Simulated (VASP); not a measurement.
# Ir in VASP: relaxation of the atoms with PBEsol

Aim: the relaxation of the atoms of Ir with PBEsol.

Program: VASP 6.6.1. These are calculated values, not measurements. Logs are shortened: lines on timing, memory, paths and dates and some standing lists are left out, and cuts for length are marked.

### Step 1. The cell of the first run

The cell holds a slab with vacuum, 6 atoms: a = 2.709 Å, b = 2.709 Å, c = 27.060 Å, α = 90.00°, β = 90.00°, γ = 120.00°.

### Step 2. Relaxation of the atoms, PBEsol

Input file INCAR:

```
PREC = Accurate
ENCUT = 520
EDIFF = 1E-6
ISMEAR = -1
SIGMA = 0.08
LREAL = F
LASPH = T
NELM = 80
ALGO = Normal
ISIF = 2
LWAVE = F
LCHARG = F
LDIPOL = T
IDIPOL = 3
DIPOL = 0.5 0.5 0.500
GGA = PS
IBRION = 2
NSW = 60
EDIFFG = -0.01
KPAR = 4
```

Input file KPOINTS:

```
Automatic mesh
0
Gamma
  14 14 1
```

Input file POSCAR:

```
Ir
1.0
    2.7091695293      0.0000000000      0.0000000000
   -1.3545847646      2.3462096355      0.0000000000
    0.0000000000      0.0000000000     27.0601000000
Ir
6
Direct
    0.1666666665      0.3333333335      0.2956375199
    0.5000000005      0.9999999995      0.3773825118
    0.8333333335      0.6666666665      0.4591275037
    0.1666666665      0.3333333335      0.5408724956
    0.5000000005      0.9999999995      0.6226174882
    0.8333333335      0.6666666665      0.7043624801
```

Potentials or basis: VASP PAW PBE potentials, release 64 (Ir).

The run is started by

```console
$ cat potpaw_PBE.64/Ir/POTCAR > POTCAR
$ mpirun -np 4 vasp_std > vasp.out
```

OUTCAR:

```text
PREC = Accurate
   ENCUT = 520
   EDIFF = 1E-6
   ISMEAR = -1
   LREAL = F
   LASPH = T
   NELM = 80
   ISIF = 2
   GGA = PS
   IBRION = 2
   NSW = 60
   EDIFFG = -0.01

 ion  position               nearest neighbor table
   1  0.167  0.333  0.296-   2 2.71   2 2.71   2 2.71
   2  0.500  1.000  0.377-   1 2.71   3 2.71   1 2.71   3 2.71   3 2.71   1 2.71
   3  0.833  0.667  0.459-   4 2.71   2 2.71   4 2.71   2 2.71   4 2.71   2 2.71
   4  0.167  0.333  0.541-   3 2.71   3 2.71   3 2.71   5 2.71   5 2.71   5 2.71
   5  0.500  1.000  0.623-   6 2.71   6 2.71   6 2.71   4 2.71   4 2.71   4 2.71
   6  0.833  0.667  0.704-   5 2.71   5 2.71   5 2.71

  LATTYP: Found a hexagonal cell.
 ALAT       =     2.7091695293
 C/A-ratio  =     9.9883376464

  Lattice vectors:

 A1 = (   2.7091695293,   0.0000000000,   0.0000000000)
 A2 = (  -1.3545847646,   2.3462096355,   0.0000000000)
 A3 = (   0.0000000000,   0.0000000000,  27.0601000000)

Analysis of symmetry for initial positions (statically):
=====================================================================
 Subroutine PRICEL returns:
 Original cell was already a primitive cell.

 Routine SETGRP: Setting up the symmetry group for a
 hexagonal supercell.

 Subroutine GETGRP returns: Found 12 space group operations
 (whereof  4 operations were pure point group operations)
 out of a pool of 24 trial point group operations.

The static configuration has the point symmetry C_2h.
 The point group associated with its full space group is D_3d.

Analysis of symmetry for dynamics (positions and initial velocities):
=====================================================================
 Subroutine PRICEL returns:
 Original cell was already a primitive cell.

 Routine SETGRP: Setting up the symmetry group for a
 hexagonal supercell.

 Subroutine GETGRP returns: Found 12 space group operations
 (whereof  4 operations were pure point group operations)
 out of a pool of 24 trial point group operations.

The dynamic configuration has the point symmetry C_2h.
 The point group associated with its full space group is D_3d.

 Subroutine INISYM returns: Found 12 space group operations
 (whereof  4 operations are pure point group operations),
 and found     1 'primitive' translations

[... 123 lines left out ...]
  Fermi-wavevector in a.u.,A,eV,Ry     =   1.112659  2.102620 16.844139  1.238009
  Thomas-Fermi vector in A             =   2.249235
   LORBIT       =      0    0 simple, 1 ext, 2 COOP (PROOUT), +10 PAW based schemes
   GGA     = PS    functional components
   LHFCALC =     F    Hartree Fock is set to
   AEXX    =    0.0000 exact exchange contribution
   IVDW    =     0    specifies the selected vdW correction
   LEPSILON=     F    determine dielectric tensor
   LRPA    =     F    only Hartree local field effects (RPA)
 conjugate gradient relaxation of ions
 non-spin polarized calculation
  energy-cutoff  :      520.00
  volume of cell :      172.00
 maximum number of plane-waves:      4677
   NGX = 11   NGY = 11   NGZ =101

--------------------------------------- Ionic step        1  -------------------------------------------

 number of electron      54.0000000 magnetization

 Free energy of the ion-electron system (eV)
  ---------------------------------------------------
  ext. energy  EPLUGINS =         0.00000000
  ---------------------------------------------------
  free energy    TOTEN  =       -56.83172668 eV

  energy without entropy =      -56.69261121  energy(sigma->0) =      -56.76216894

------------------------ aborting loop because EDIFF is reached ----------------------------------------

  FORCE on cell =-STRESS in cart. coord.  units (eV):
  Direction    XX          YY          ZZ          XY          YZ          ZX
  --------------------------------------------------------------------------------------
  -------------------------------------------------------------------------------------
  Total       -4.6098685     -4.6098685     -2.3261517     -0.0000000      0.0000000     -0.0000000
  in kB      -42.9404636    -42.9404636    -21.6678700     -0.0000000      0.0000000     -0.0000000
  external PRESSURE =     -35.8495991 kB  Pullay stress =       0.0000000 kB
[... 101 lines left out ...]
  FREE ENERGIE OF THE ION-ELECTRON SYSTEM (eV)
  ---------------------------------------------------
  free  energy   TOTEN  =       -56.8489428636 eV

  energy  without entropy=      -56.7105138339  energy(sigma->0) =      -56.77972835

[... ionic steps 4 to 7 ...]

--------------------------------------- Ionic step        8  -------------------------------------------

 number of electron      53.9999999 magnetization

------------------------ aborting loop because EDIFF is reached ----------------------------------------
[... 75 lines left out ...]
--------------------------------------- Ionic step       10  -------------------------------------------

 number of electron      54.0000001 magnetization

 dipolmoment           0.000000      0.000000      0.000000 electrons x Angstroem

 Free energy of the ion-electron system (eV)
  ---------------------------------------------------
  ext. energy  EPLUGINS =         0.00000000
  ---------------------------------------------------
  free energy    TOTEN  =       -56.85166033 eV

  energy without entropy =      -56.71376890  energy(sigma->0) =      -56.78271462

 E-fermi :   2.1759     XC(G=0):  -7.6316

 val. band max:        2.1748814292   @ k =   0.2857  -0.0000   0.0000
 cond. band min:       2.1964066538   @ k =   0.2143   0.0714   0.0000
 fundamental gap:      0.0215252246
 Fermi energy:         2.1758628777

 k-point     1 :       0.0000    0.0000    0.0000
  band No.  band energies     occupation
      1      -8.7803      2.00000
      2      -8.0285      2.00000
      3      -6.9421      2.00000
      4      -6.1218      2.00000
      5      -5.7745      2.00000
      6      -5.7337      2.00000
[... 829 lines left out ...]
     31       7.2435      0.00000
     32       7.3122      0.00000

------------------------ aborting loop because EDIFF is reached ----------------------------------------

 vacuum level on the upper side and lower side of the slab       (xc-potential included)        -0.055        -0.055

  FORCE on cell =-STRESS in cart. coord.  units (eV):
  Direction    XX          YY          ZZ          XY          YZ          ZX
  --------------------------------------------------------------------------------------
  -------------------------------------------------------------------------------------
  Total       -3.7939719     -3.7939719      0.0137185     -0.0000000      0.0000000      0.0000000
  in kB      -35.3404681    -35.3404681      0.1277863     -0.0000000      0.0000000      0.0000000
  external PRESSURE =     -23.5177167 kB  Pullay stress =       0.0000000 kB
[... 21 lines left out ...]
  FREE ENERGIE OF THE ION-ELECTRON SYSTEM (eV)
  ---------------------------------------------------
  free  energy   TOTEN  =       -56.8516603333 eV

  energy  without entropy=      -56.7137689035  energy(sigma->0) =      -56.78271462

 reached required accuracy - stopping structural energy minimisation

 vacuum level on the upper side and lower side of the slab         7.728         7.728
```

CONTCAR:

```text
Ir
   1.00000000000000
     2.7091695293000000    0.0000000000000000    0.0000000000000000
    -1.3545847646000000    2.3462096355000002    0.0000000000000000
     0.0000000000000000    0.0000000000000000   27.0600999999999985
  Ir
     6
Direct
     0.1666666664999994    0.3333333335000006    0.2972376357699028
     0.5000000005000018    0.9999999994999982    0.3774350950035368
     0.8333333335000006    0.6666666664999994    0.4589372881090612
     0.1666666664999994    0.3333333335000006    0.5410627111909403
     0.5000000005000018    0.9999999994999982    0.6225649049964630
     0.8333333335000006    0.6666666664999994    0.7027623642300972

  0.00000000E+00  0.00000000E+00  0.00000000E+00
  0.00000000E+00  0.00000000E+00  0.00000000E+00
  0.00000000E+00  0.00000000E+00  0.00000000E+00
  0.00000000E+00  0.00000000E+00  0.00000000E+00
  0.00000000E+00  0.00000000E+00  0.00000000E+00
  0.00000000E+00  0.00000000E+00  0.00000000E+00
```

It took 9.3 min on 4 MPI ranks of Oxide Virtual Turin-like, shared host; peak memory 0.31 GiB.

Results:

```
Free energy                  : -56.8517 eV
Energy gained by relaxing    : 3.3 meV/atom
Ionic steps                  : 10
Largest force after relaxing : 0.008 eV/Å
```

Forces on the atoms (eV/Å):
```
Ir   0.000  0.000 -0.008
Ir   0.000  0.000 -0.001
Ir   0.000  0.000  0.007
Ir   0.000  0.000 -0.007
Ir   0.000  0.000  0.001
Ir   0.000  0.000  0.008
```

The path:
```
step  energy change (eV)  largest force (eV/Å)  pressure (GPa)
   1              0.0000                0.4366           -3.58
   2             -0.0172                0.0732           -3.00
   3             -0.0172                0.0858           -2.98
   4             -0.0181                0.0538           -2.87
   5             -0.0188                0.1133           -2.67
   6             -0.0193                0.0849           -2.58
   7             -0.0199                0.0357           -2.43
   8             -0.0194                0.0690           -2.13
   9             -0.0199                0.0103           -2.36
  10             -0.0199                0.0076           -2.35
```

Final structure:
```cif
data_structure
_symmetry_space_group_name_H-M 'P 1'
_symmetry_Int_Tables_number 1
_cell_length_a 2.7092
_cell_length_b 2.7092
_cell_length_c 27.0601
_cell_angle_alpha 90.000
_cell_angle_beta 90.000
_cell_angle_gamma 120.000
_cell_volume 172.00
loop_
_atom_site_label
_atom_site_type_symbol
_atom_site_fract_x
_atom_site_fract_y
_atom_site_fract_z
_atom_site_occupancy
Ir1 Ir 0.16667 0.33333 0.29724 1
Ir2 Ir 0.50000 0.00000 0.37744 1
Ir3 Ir 0.83333 0.66667 0.45894 1
Ir4 Ir 0.16667 0.33333 0.54106 1
Ir5 Ir 0.50000 0.00000 0.62256 1
Ir6 Ir 0.83333 0.66667 0.70276 1
```

Levels at points of the mesh, in eV from the Fermi level:
| k point | band 22 | band 23 | band 24 | band 25 | band 26 | band 27 | band 28 | band 29 | band 30 | band 31 |
| --- | --- | --- | --- | --- | --- | --- | --- | --- | --- | --- |
| (0.00, 0.00, 0.00) | -3.04 | -2.35 | -1.21 | -1.21 | -1.20 | -1.20 | -0.89 | -0.89 | -0.36 | -0.24 |
| (0.50, 0.00, 0.00) | 0.20 | 0.21 | 0.80 | 0.97 | 1.03 | 1.08 | 1.15 | 1.36 | 1.63 | 1.65 |

Caveat: the highest band isn't always empty, so the run may have too few bands; the PAW data sets were made with another functional, which shifts forces and pressure a little; spin-orbit coupling is left out, which moves the levels of the heavy elements.

A closer look at the VASP input:

There is a warning in the output of the VASP run above:

```
Your highest band is occupied at some k-points! Unless you are
performing a calculation for an insulator or semiconductor, without
unoccupied bands, you have included TOO FEW BANDS!! Please increase
the parameter NBANDS in file INCAR to ensure that the highest band
is unoccupied at all k-points. It is always recommended to include
a few unoccupied bands to accelerate the convergence of
molecular-dynamics runs (even for insulators or semiconductors),
since the presence of unoccupied bands improves wavefunction
prediction and helps to suppress 'band-crossings'.
```

With 32 bands the highest one wasn't always empty. A run without an empty band can't tell whether further states should be occupied, and if they should, its results are off.

So the calculation was run again with this line in the INCAR, all else as before:

```
NBANDS = 45
```

The warning no longer appears.

|  | first run | second run |
| --- | --- | --- |
| energy per atom, σ → 0 (eV) | -9.4638 | -9.4637 |
| pressure (GPa) | -2.35 | -2.40 |

Here the values hardly move, which could only be known by checking.

Both runs used VASP 6.6.1, the later one in a build with local bug fixes. The second took 12 min on one core of an Intel Xeon 6975P-C, on a shared host.
